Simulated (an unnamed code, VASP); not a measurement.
# W2C in two plane-wave programs

Wanted: the spread between two codes on one cell, functional and k mesh. The cell is taken from a series of runs on this material, whose earlier steps may have relaxed, scaled, displaced or heated it; both programs get it as it stands.

Calculated with the unnamed code; plane waves, with VASP 6.6.1 beside it; PBE.

## Step 1: The structure

The cell holds 3 atoms: 1 C and 2 W. Cell: a = 2.989 Å, b = 2.903 Å, c = 28.600 Å, α = 90.0°, β = 90.0°, γ = 121.0°. Vacuum lies along c.

Coordinates:

```
C W
1.0
     2.98889    0.00000    0.00000
    -1.49444    2.48889    0.00000
     0.00000    0.00000   28.60000
C W
1 2
Cartesian
  0.0000 0.0000 10.0000
  0.0000 1.6916 11.2681
  1.4944 0.7973 8.7319
```

## Step 2: VASP: zone-centre phonons, PBE

Second derivatives magnify differences that forces hide, and they need a tight electronic threshold.

Lines of VASP's logs that name or quote its potential files are left out.

Contents of INCAR:

```
SYSTEM = W2C
PREC = Accurate
ENCUT = 600
EDIFF = 1E-08
NELM = 120
ISMEAR = 1
SIGMA = 0.2
LREAL = .FALSE.
ALGO = Normal
GGA = PE
NBANDS = 14
LASPH = .TRUE.
LORBIT = 11
LWAVE = .FALSE.
LCHARG = .FALSE.
ISIF = 2
LDIPOL = .TRUE.
IDIPOL = 3
DIPOL = 0.5 0.5 0.35
LVHAR = .TRUE.
IBRION = 8
GGA_COMPAT = .FALSE.
NELMDL = -8
KPAR = 2
```

Contents of POSCAR:

```
W2C
1.0
    2.9888854564      0.0000000000      0.0000000000
   -1.4944427282      2.4888949369      0.0000000000
    0.0000000000      0.0000000000     28.6000000000
C W
1 2
Direct
    0.0000000000      0.0000000000      0.3496503497
    0.3398332535      0.6796665069      0.3939883851
    0.6601667465      0.3203334931      0.3053123143
```

Contents of KPOINTS:

```
Automatic mesh
0
Gamma
18 18 1
0 0 0
```

The projector-augmented-wave data sets are C and W (PBE family, release 64).

On the command line:

```bash
mpirun -np 2 vasp_std
```

Numbers of over 12 decimals in the logs are rounded to 6 here.

The log of the run:

```text
[banner, memory and clock lines left out]
running    2 mpi-ranks, on    1 nodes
 distrk:  each k-point on    1 cores,    2 groups
 distr:  one band on    1 cores,    1 groups

 POSCAR found type information on POSCAR C W
 POSCAR found :  2 types and       3 ions
 LDA part: xc-table for (Slater+PW92), standard interpolation
 POSCAR, INCAR and KPOINTS ok, starting setup
 FFT: planning ... GRIDC
 FFT: planning ... GRID_SOFT
 FFT: planning ... GRID
 WAVECAR not read
 entering main loop
       N       E                     dE             d eps       ncg     rms          rms(c)
DAV:   1     0.105857783707E+03    0.10586E+03   -0.55110E+03  2548   0.914E+02
DAV:   2    -0.221990829145E+02   -0.12806E+03   -0.12064E+03  4418   0.177E+02
DAV:   3    -0.362188044525E+02   -0.14020E+02   -0.13538E+02  3514   0.692E+01
DAV:   4    -0.367278309786E+02   -0.50903E+00   -0.50006E+00  3756   0.153E+01
DAV:   5    -0.367425736497E+02   -0.14743E-01   -0.14728E-01  3652   0.222E+00
DAV:   6    -0.367431114021E+02   -0.53775E-03   -0.53770E-03  3984   0.361E-01
DAV:   7    -0.367431165322E+02   -0.51301E-05   -0.51302E-05  3708   0.343E-02
DAV:   8    -0.367431166904E+02   -0.15817E-06   -0.15792E-06  4008   0.400E-03    0.365E+01
DAV:   9    -0.323481230564E+02    0.43950E+01   -0.19588E+01  3290   0.265E+01    0.129E+01
DAV:  10    -0.321147320266E+02    0.23339E+00   -0.17401E+00  2842   0.960E+00    0.627E+00
DAV:  11    -0.320782979137E+02    0.36434E-01   -0.20925E-01  3526   0.326E+00    0.725E-01
DAV:  12    -0.320699238444E+02    0.83741E-02   -0.30609E-02  3494   0.104E+00    0.243E-01
DAV:  13    -0.320691121740E+02    0.81167E-03   -0.45136E-03  3536   0.460E-01    0.961E-02
DAV:  14    -0.320690509297E+02    0.61244E-04   -0.15529E-04  3572   0.101E-01    0.570E-02
[...]
DAV:  21    -0.320692993675E+02   -0.93282E-05   -0.66665E-07  3340   0.269E-03    0.732E-04
DAV:  22    -0.320693052135E+02   -0.58461E-05   -0.18403E-07  3136   0.124E-03    0.757E-04
DAV:  23    -0.320693081590E+02   -0.29454E-05   -0.85180E-08  2928   0.727E-04    0.199E-04
DAV:  24    -0.320693091834E+02   -0.10244E-05   -0.26015E-08  3026   0.515E-04    0.141E-04
DAV:  25    -0.320693093984E+02   -0.21498E-06   -0.22755E-09  2550   0.231E-04    0.809E-05
DAV:  26    -0.320693095322E+02   -0.13388E-06   -0.22367E-09  2380   0.129E-04    0.202E-05
DAV:  27    -0.320693095823E+02   -0.50017E-07   -0.94128E-10  2326   0.879E-05    0.110E-05
DAV:  28    -0.320693095901E+02   -0.78621E-08   -0.18431E-10  2288   0.445E-05
   1 F= -.32069310E+02 E0= -.32070572E+02  d E =0.378724E-02
 Linear response reoptimize wavefunctions to high precision
DAV:   1    -0.320693095929E+02   -0.27601E-08   -0.53543E-11  2342   0.267E-05
DAV:   2    -0.320693095929E+02   -0.63665E-11    0.90213E-12  2162   0.124E-05
 Linear response DOF=           6
 Linear response progress:
  Degree of freedom:   1/  6
       N       E                     dE             d eps       ncg     rms          rms(c)
RMM:   1    -0.118056371325E+00   -0.11806E+00    0.10259E-01  6308   0.209E+00
RMM:   2    -0.118003055734E+00    0.53316E-04   -0.51048E-03  4103   0.562E-01    0.275E-01
RMM:   3    -0.118288055432E+00   -0.28500E-03   -0.90584E-04  4045   0.185E-01    0.148E-01
RMM:   4    -0.119328062734E+00   -0.10400E-02   -0.80803E-04  3932   0.159E-01    0.233E-02
RMM:   5    -0.119154464548E+00    0.17360E-03   -0.40274E-05  4175   0.425E-02    0.274E-03
RMM:   6    -0.119173103235E+00   -0.18639E-04   -0.28465E-06  4562   0.822E-03    0.130E-03
RMM:   7    -0.119156313054E+00    0.16790E-04   -0.28581E-07  4170   0.321E-03    0.470E-04
RMM:   8    -0.119163433366E+00   -0.71203E-05   -0.37746E-08  4266   0.119E-03    0.121E-04
RMM:   9    -0.119162265056E+00    0.11683E-05   -0.56864E-09  4499   0.362E-04    0.159E-05
RMM:  10    -0.119162393794E+00   -0.12874E-06   -0.25177E-08  4800   0.972E-05    0.752E-06
RMM:  11    -0.119162407809E+00   -0.14015E-07    0.42231E-09  4616   0.362E-05    0.417E-06
RMM:  12    -0.119162412000E+00   -0.41906E-08   -0.16228E-08  4783   0.176E-05    0.146E-06
 first order change of Fermi-energy   0.13305E-03
 force on displaced ion       1 direction 1 : -16.518   0.000   0.000
 Linear response progress:
  Degree of freedom:   2/  6
       N       E                     dE             d eps       ncg     rms          rms(c)
RMM:   1    -0.118661183725E+00   -0.11866E+00    0.84370E-02  6264   0.206E+00
RMM:   2    -0.117686432685E+00    0.97475E-03   -0.47515E-03  4081   0.542E-01    0.264E-01
RMM:   3    -0.118020675243E+00   -0.33424E-03   -0.81718E-04  4048   0.176E-01    0.143E-01
RMM:   4    -0.119138158075E+00   -0.11175E-02   -0.80838E-04  4037   0.158E-01    0.433E-02
RMM:   5    -0.119058403893E+00    0.79754E-04   -0.80106E-05  4223   0.486E-02    0.220E-02
RMM:   6    -0.118907612035E+00    0.15079E-03   -0.16588E-05  3908   0.246E-02    0.327E-03
RMM:   7    -0.118918603249E+00   -0.10991E-04   -0.68902E-07  4462   0.521E-03    0.681E-04
RMM:   8    -0.118916542948E+00    0.20603E-05   -0.56213E-08  4452   0.122E-03    0.195E-04
RMM:   9    -0.118917713925E+00   -0.11710E-05   -0.20221E-08  4574   0.332E-04    0.807E-05
RMM:  10    -0.118917867939E+00   -0.15401E-06    0.13764E-08  4599   0.984E-05    0.240E-05
RMM:  11    -0.118918020863E+00   -0.15292E-06   -0.32406E-08  4585   0.462E-05    0.512E-06
[...]
RMM:  10    -0.141428729678E+00   -0.19403E-04   -0.13385E-06  4298   0.332E-03    0.498E-04
RMM:  11    -0.141429100859E+00   -0.37118E-06    0.98945E-09  4522   0.101E-03    0.270E-04
RMM:  12    -0.141426228637E+00    0.28722E-05   -0.91753E-07  4754   0.145E-03    0.191E-04
RMM:  13    -0.141425149980E+00    0.10787E-05    0.67535E-08  4549   0.563E-04    0.127E-04
RMM:  14    -0.141424072885E+00    0.10771E-05    0.99124E-08  4700   0.406E-04    0.404E-05
RMM:  15    -0.141423142793E+00    0.93009E-06    0.91836E-08  4632   0.235E-04    0.161E-05
RMM:  16    -0.141422871427E+00    0.27137E-06    0.73507E-08  4622   0.130E-04    0.156E-05
RMM:  17    -0.141422897496E+00   -0.26069E-07    0.29687E-08  4677   0.536E-05    0.667E-06
RMM:  18    -0.141423002531E+00   -0.10504E-06    0.10617E-08  4458   0.434E-05    0.123E-05
RMM:  19    -0.141423102586E+00   -0.10005E-06    0.13662E-08  4416   0.237E-05    0.396E-06
RMM:  20    -0.141423305839E+00   -0.20325E-06    0.30557E-09  4309   0.236E-05    0.305E-06
RMM:  21    -0.141423362326E+00   -0.56488E-07    0.28107E-09  4422   0.143E-05    0.113E-06
RMM:  22    -0.141423393096E+00   -0.30770E-07    0.21369E-09  4110   0.126E-05    0.314E-07
RMM:  23    -0.141423399315E+00   -0.62183E-08    0.23842E-09  3410   0.110E-05    0.153E-07
 first order change of Fermi-energy  -0.26262E-01
 force on displaced ion       1 direction 3 :   0.000  -0.631 -17.396
 Linear response progress:
  Degree of freedom:   4/  6
       N       E                     dE             d eps       ncg     rms          rms(c)
RMM:   1    -0.111027887492E+00   -0.11103E+00   -0.99384E-02  8120   0.194E+00
RMM:   2    -0.108830621032E+00    0.21973E-02   -0.35351E-03  7050   0.376E-01    0.206E-01
RMM:   3    -0.107934013728E+00    0.89661E-03   -0.50086E-04  7469   0.126E-01    0.124E-01
RMM:   4    -0.107445735601E+00    0.48828E-03   -0.53099E-04  7349   0.139E-01    0.173E-02
RMM:   5    -0.107473817756E+00   -0.28082E-04   -0.13853E-05  8160   0.204E-02    0.509E-03
RMM:   6    -0.107475577764E+00   -0.17600E-05   -0.24013E-06  8018   0.708E-03    0.349E-03
RMM:   7    -0.107476269127E+00   -0.69136E-06   -0.47099E-07  7737   0.316E-03    0.744E-04
RMM:   8    -0.107473914450E+00    0.23547E-05   -0.16089E-07  8240   0.101E-03    0.140E-04
RMM:   9    -0.107473425210E+00    0.48924E-06   -0.60087E-08  8522   0.286E-04    0.643E-05
RMM:  10    -0.107473263992E+00    0.16122E-06   -0.27954E-11  8116   0.123E-04    0.235E-05
RMM:  11    -0.107473273503E+00   -0.95111E-08    0.16787E-08  8582   0.443E-05    0.763E-06
 first order change of Fermi-energy  -0.55347E-03
 force on displaced ion       2 direction 1 :  -6.976   0.022  -0.000
 Linear response progress:
  Degree of freedom:   5/  6
       N       E                     dE             d eps       ncg     rms          rms(c)
RMM:   1    -0.110737384227E+00   -0.11074E+00   -0.98767E-02  4518   0.195E+00
RMM:   2    -0.108560970304E+00    0.21764E-02   -0.34875E-03  3913   0.373E-01    0.204E-01
RMM:   3    -0.107582490145E+00    0.97848E-03   -0.53560E-04  4099   0.130E-01    0.122E-01
RMM:   4    -0.107054306151E+00    0.52818E-03   -0.57950E-04  4047   0.144E-01    0.225E-02
RMM:   5    -0.107072762898E+00   -0.18457E-04   -0.40897E-05  4424   0.314E-02    0.218E-02
RMM:   6    -0.107068755606E+00    0.40073E-05   -0.12368E-05  4261   0.170E-02    0.255E-03
RMM:   7    -0.107070168124E+00   -0.14125E-05   -0.69766E-07  4502   0.378E-03    0.767E-04
RMM:   8    -0.107068309066E+00    0.18591E-05   -0.26895E-08  4468   0.947E-04    0.273E-04
RMM:   9    -0.107067472100E+00    0.83697E-06   -0.28843E-09  4451   0.353E-04    0.105E-04
RMM:  10    -0.107067122769E+00    0.34933E-06    0.21445E-09  4545   0.166E-04    0.310E-05
RMM:  11    -0.107067183108E+00   -0.60339E-07    0.99259E-09  4601   0.738E-05    0.149E-05
RMM:  12    -0.107067182444E+00    0.66445E-09    0.26431E-08  4542   0.649E-05    0.990E-06
 first order change of Fermi-energy   0.22901E+00
 force on displaced ion       2 direction 2 :  -0.000  -7.579   0.675
 Linear response progress:
  Degree of freedom:   6/  6
       N       E                     dE             d eps       ncg     rms          rms(c)
RMM:   1    -0.175727660690E+00   -0.17573E+00   -0.24466E-02  6713   0.256E+00
RMM:   2    -0.167582261560E+00    0.81454E-02   -0.11820E-02  4087   0.856E-01    0.667E-01
RMM:   3    -0.228193387994E+00   -0.60611E-01   -0.12128E-01  5358   0.141E+00    0.130E+00
[... 3 lines left out ...]
RMM:   7    -0.147911894126E+00   -0.71168E-04   -0.10956E-05  4356   0.190E-02    0.649E-03
RMM:   8    -0.147966276296E+00   -0.54382E-04   -0.38375E-06  4343   0.863E-03    0.370E-03
RMM:   9    -0.147994712997E+00   -0.28437E-04   -0.13040E-06  4376   0.404E-03    0.167E-03
RMM:  10    -0.148028765029E+00   -0.34052E-04   -0.13604E-06  4420   0.334E-03    0.759E-04
RMM:  11    -0.148037128552E+00   -0.83635E-05   -0.12292E-06  4706   0.219E-03    0.488E-04
RMM:  12    -0.148043208447E+00   -0.60799E-05   -0.99764E-07  4698   0.166E-03    0.258E-04
RMM:  13    -0.148038923254E+00    0.42852E-05   -0.57317E-07  4815   0.112E-03    0.122E-04
RMM:  14    -0.148036913329E+00    0.20099E-05   -0.17528E-07  4678   0.470E-04    0.780E-05
RMM:  15    -0.148035389398E+00    0.15239E-05   -0.13161E-07  4696   0.405E-04    0.312E-05
RMM:  16    -0.148034733503E+00    0.65590E-06   -0.79994E-08  4617   0.181E-04    0.183E-05
RMM:  17    -0.148034939926E+00   -0.20642E-06    0.37269E-08  4639   0.679E-05    0.105E-05
RMM:  18    -0.148035220412E+00   -0.28049E-06   -0.28928E-08  4476   0.586E-05    0.107E-05
RMM:  19    -0.148035495947E+00   -0.27554E-06   -0.89367E-09  4676   0.369E-05    0.841E-06
RMM:  20    -0.148035909154E+00   -0.41321E-06   -0.36609E-09  4427   0.283E-05    0.444E-06
RMM:  21    -0.148036062649E+00   -0.15349E-06    0.47763E-10  4688   0.178E-05    0.125E-06
RMM:  22    -0.148036133838E+00   -0.71189E-07    0.42986E-10  4138   0.161E-05    0.136E-06
RMM:  23    -0.148036145586E+00   -0.11748E-07    0.31262E-10  4037   0.128E-05    0.192E-07
RMM:  24    -0.148036140271E+00    0.53149E-08    0.96992E-10  3073   0.119E-05    0.160E-07
 first order change of Fermi-energy  -0.33078E+00
 force on displaced ion       2 direction 3 :  -0.000   0.703 -14.665
 Linear response finished
```

From OUTCAR (step 2):

```text
ion  position               nearest neighbor table
   1  0.000  0.000  0.350-   2 2.11   3 2.11   3 2.12   2 2.12   2 2.12   3 2.12
   2  0.340  0.680  0.394-   1 2.11   1 2.12   1 2.12   3 3.00   3 3.08   3 3.08
   3  0.660  0.320  0.305-   1 2.11   1 2.12   1 2.12   2 3.00   2 3.08   2 3.08

  LATTYP: Found a base centered orthorhombic cell.
 ALAT       =     2.9888854564
 B/A-ratio  =     1.6654334689
 C/A-ratio  =     9.5687842231

 Subroutine GETGRP returns: Found  4 space group operations
 (whereof  2 operations were pure point group operations)

The static configuration has the point symmetry C_1h.
 The point group associated with its full space group is C_2h.

 Found     91 irreducible k-points:

   k-points           NKPTS =     91   k-points in BZ     NKDIM =     91   number of bands    NBANDS=     14

   dimension x,y,z NGX =    24 NGY =   24 NGZ =  240
   dimension x,y,z NGXF=    48 NGYF=   48 NGZF=  480

   ENCUT  =  600.0 eV  44.10 Ry    6.64 a.u.   5.97  5.80 57.12*2*pi/ulx,y,z

   NELECT =      16.0000    total number of electrons

 k-points in reciprocal lattice and weights: Automatic mesh
   0.00000000  0.00000000  0.00000000       0.003
   0.05555556  0.00000000  0.00000000       0.012
   0.11111111  0.00000000  0.00000000       0.012
   0.16666667  0.00000000  0.00000000       0.012
   0.22222222  0.00000000  0.00000000       0.012
   0.27777778  0.00000000  0.00000000       0.012
   0.33333333  0.00000000  0.00000000       0.012
   0.38888889  0.00000000  0.00000000       0.012
   0.44444444  0.00000000  0.00000000       0.012
[...]
0.11111111  0.44444444  0.00000000       0.006
   0.00000000  0.50000000  0.00000000       0.003

 dipolmoment           0.000000      0.000000     -0.000000 electrons x Angstroem

 average (electrostatic) potential at core
       1 -58.5108       2 -48.8708       3 -48.8708

  Total       -3.0120416      0.0977759     -0.1081655      0.0000000      0.0135730      0.0000000
  in kB      -22.6824354      0.7363094     -0.8145492      0.0000000      0.1022126      0.0000000
  external PRESSURE =      -7.5868917 kB  Pullay stress =       0.0000000 kB

  energy-cutoff  :      600.00
  volume of cell :      212.76
      direct lattice vectors                 reciprocal lattice vectors
     2.988885456  0.000000000  0.000000000     0.334572875  0.200892369  0.000000000
    -1.494442728  2.488894937  0.000000000     0.000000000  0.401784738  0.000000000
     0.000000000  0.000000000 28.600000000     0.000000000  0.000000000  0.034965035

 POSITION                                       TOTAL-FORCE (eV/Angst)
 -----------------------------------------------------------------------------------
      0.00000      0.00000     10.00000         0.000000      0.000000      0.000000
      0.00000      1.69162     11.26807        -0.000000      0.005376     -0.033448
      1.49444      0.79728      8.73193         0.000000     -0.005376      0.033448
 -----------------------------------------------------------------------------------
    total drift:                                0.000000      0.000000     -0.000003

 Eigenvectors and eigenvalues of the dynamical matrix
 ----------------------------------------------------

   1 f  =   19.574730 THz   122.991654 2PiTHz  652.942702 cm-1    80.954541 meV
             X         Y         Z           dx          dy          dz
      0.000000  0.000000 10.000000     0.000000    0.322838    0.913864
      0.000000  1.691619 11.268068    -0.000000   -0.041299   -0.169142
      1.494443  0.797276  8.731932     0.000000   -0.041299   -0.169142

   2 f  =   18.630049 THz   117.056049 2PiTHz  621.431535 cm-1    77.047656 meV
             X         Y         Z           dx          dy          dz
      0.000000  0.000000 10.000000     0.984063   -0.000000    0.000000
      0.000000  1.691619 11.268068    -0.125737   -0.000000   -0.000000
      1.494443  0.797276  8.731932    -0.125737    0.000000   -0.000000

   3 f  =   18.454547 THz   115.953336 2PiTHz  615.577416 cm-1    76.321838 meV
             X         Y         Z           dx          dy          dz
      0.000000  0.000000 10.000000     0.000000    0.929601   -0.316530
      0.000000  1.691619 11.268068    -0.000000   -0.118736    0.061051
      1.494443  0.797276  8.731932     0.000000   -0.118736    0.061051

   4 f  =    4.162580 THz    26.154260 2PiTHz  138.848716 cm-1    17.215039 meV
             X         Y         Z           dx          dy          dz
      0.000000  0.000000 10.000000     0.000000   -0.000000    0.000000
      0.000000  1.691619 11.268068    -0.000000   -0.189037    0.681370
      1.494443  0.797276  8.731932     0.000000    0.189037   -0.681370

   5 f  =    2.935391 THz    18.443608 2PiTHz   97.914115 cm-1    12.139798 meV
             X         Y         Z           dx          dy          dz
      0.000000  0.000000 10.000000    -0.000000    0.000000    0.000000
      0.000000  1.691619 11.268068     0.000000    0.681370    0.189037
      1.494443  0.797276  8.731932    -0.000000   -0.681370   -0.189037

   6 f  =    2.751611 THz    17.288881 2PiTHz   91.783860 cm-1    11.379743 meV
             X         Y         Z           dx          dy          dz
      0.000000  0.000000 10.000000    -0.000000    0.000000    0.000000
      0.000000  1.691619 11.268068    -0.707107    0.000000    0.000000
      1.494443  0.797276  8.731932     0.707107   -0.000000    0.000000

   7 f/i=    0.000656 THz     0.004119 2PiTHz    0.021867 cm-1     0.002711 meV
             X         Y         Z           dx          dy          dz
      0.000000  0.000000 10.000000     0.177819    0.000000   -0.000000
      0.000000  1.691619 11.268068     0.695838    0.000000   -0.000000
      1.494443  0.797276  8.731932     0.695838    0.000000   -0.000000

   8 f/i=    0.001213 THz     0.007619 2PiTHz    0.040448 cm-1     0.005015 meV
             X         Y         Z           dx          dy          dz
      0.000000  0.000000 10.000000     0.000000   -0.177789    0.000190
      0.000000  1.691619 11.268068     0.000000   -0.695841    0.000742
      1.494443  0.797276  8.731932     0.000000   -0.695841    0.000742

   9 f/i=    1.525762 THz     9.586648 2PiTHz   50.893956 cm-1     6.310043 meV
             X         Y         Z           dx          dy          dz
      0.000000  0.000000 10.000000     0.000000    0.002948   -0.254288
      0.000000  1.691619 11.268068     0.000000   -0.001140   -0.683859
      1.494443  0.797276  8.731932     0.000000   -0.001140   -0.683859

 ELASTIC MODULI CONTR FROM IONIC RELAXATION (kBar)
 Direction    XX          YY          ZZ          XY          YZ          ZX
 --------------------------------------------------------------------------------
 XX        -552.8832   -673.0777   -409.2581      0.0000     66.8478     -0.0000
 YY        -673.0777  -1096.1874   -516.5766      0.0000    -39.2599     -0.0000
 ZZ        -409.2581   -516.5766   -304.1594      0.0000     41.4854     -0.0000
 XY           0.0000      0.0000      0.0000    -30.8414      0.0000     52.3296
 YZ          66.8478    -39.2599     41.4854      0.0000    -60.6647     -0.0000
 ZX          -0.0000     -0.0000     -0.0000     52.3296     -0.0000    -88.7891
 --------------------------------------------------------------------------------

 vacuum level on the upper side and lower side of the slab         2.418         2.418
```

Energies printed during the response cycles are not total energies of the cell. The data set W keeps the semicore shell frozen, which is cheaper and a little less accurate.

## Correction: the dipole correction in a response run

The input of VASP's phonon run in step 2 combines linear response (IBRION = 8) with the dipole correction (LDIPOL). VASP doesn't warn of that, but in this version the combination can spoil the modes that move atoms along the normal. The modes show it: a free slab can be moved in any direction at no cost, so three of them must be zero, yet only two lie within 10 cm⁻¹ of zero.

The rerun leaves the dipole correction out. Changes to INCAR:

```diff
-LDIPOL = .TRUE.
-IDIPOL = 3
-DIPOL = 0.5 0.5 0.35
-LVHAR = .TRUE.
-KPAR = 2
+KPAR = 8
```

KPAR shares the k points among the ranks. Before and after:

| run | LDIPOL |
| --- | --- |
| first run | on |
| rerun | off |
| finite displacements | on |

The modes in cm⁻¹, with imaginary ones negative and each column sorted, so that a row need not be the same vibration throughout:

| no. | first run | rerun | finite displacements |
| --- | --- | --- | --- |
| 1 | -50.9 | -0.1 | -0.1 |
| 2 | 0.0 | 0.0 | 0.0 |
| 3 | 0.0 | 0.0 | 0.0 |
| 4 | 91.8 | 91.8 | 91.8 |
| 5 | 97.9 | 97.9 | 97.9 |
| 6 | 138.8 | 138.9 | 139.1 |
| 7 | 615.6 | 618.2 | 617.9 |
| 8 | 621.4 | 621.4 | 621.4 |
| 9 | 652.9 | 709.0 | 709.1 |

Finite displacements (IBRION = 6) are an independent check, and do work with the dipole correction. Row by row, the rerun and that check differ by at most 0.4 cm⁻¹. Differences are taken before rounding. The first run was on 2 MPI ranks of Intel Xeon Platinum 8375C at 2.90GHz (Ice Lake), shared host. The new runs used another build of VASP 6.6.1, on 8 MPI ranks of AMD EPYC (Zen 4) in a virtual machine, shared host.

Row by row, the first run and the rerun differ most at no. 1 (-50.9 against -0.1 cm⁻¹) and no. 9 (652.9 against 709.0 cm⁻¹). These values supersede the first ones. Other numbers and conclusions above still rest on the first settings, and may be off too.

(Continued in part 2 of 2.)

[Lines on the potential files, build, host, timing and source positions are cut from VASP's logs without a mark.]

[Logs are printed without paths, hosts, clocks, repeated set-up lines and the standing remarks that a program may print on its own settings, such as how far it seeks lower states.]

[Hosts, paths, dates, database ids (printed as entryN), source tags and the programs' standing remarks are cut or masked in the printed files.]

[VASP runs that did not converge can be left out without a line of their own.]
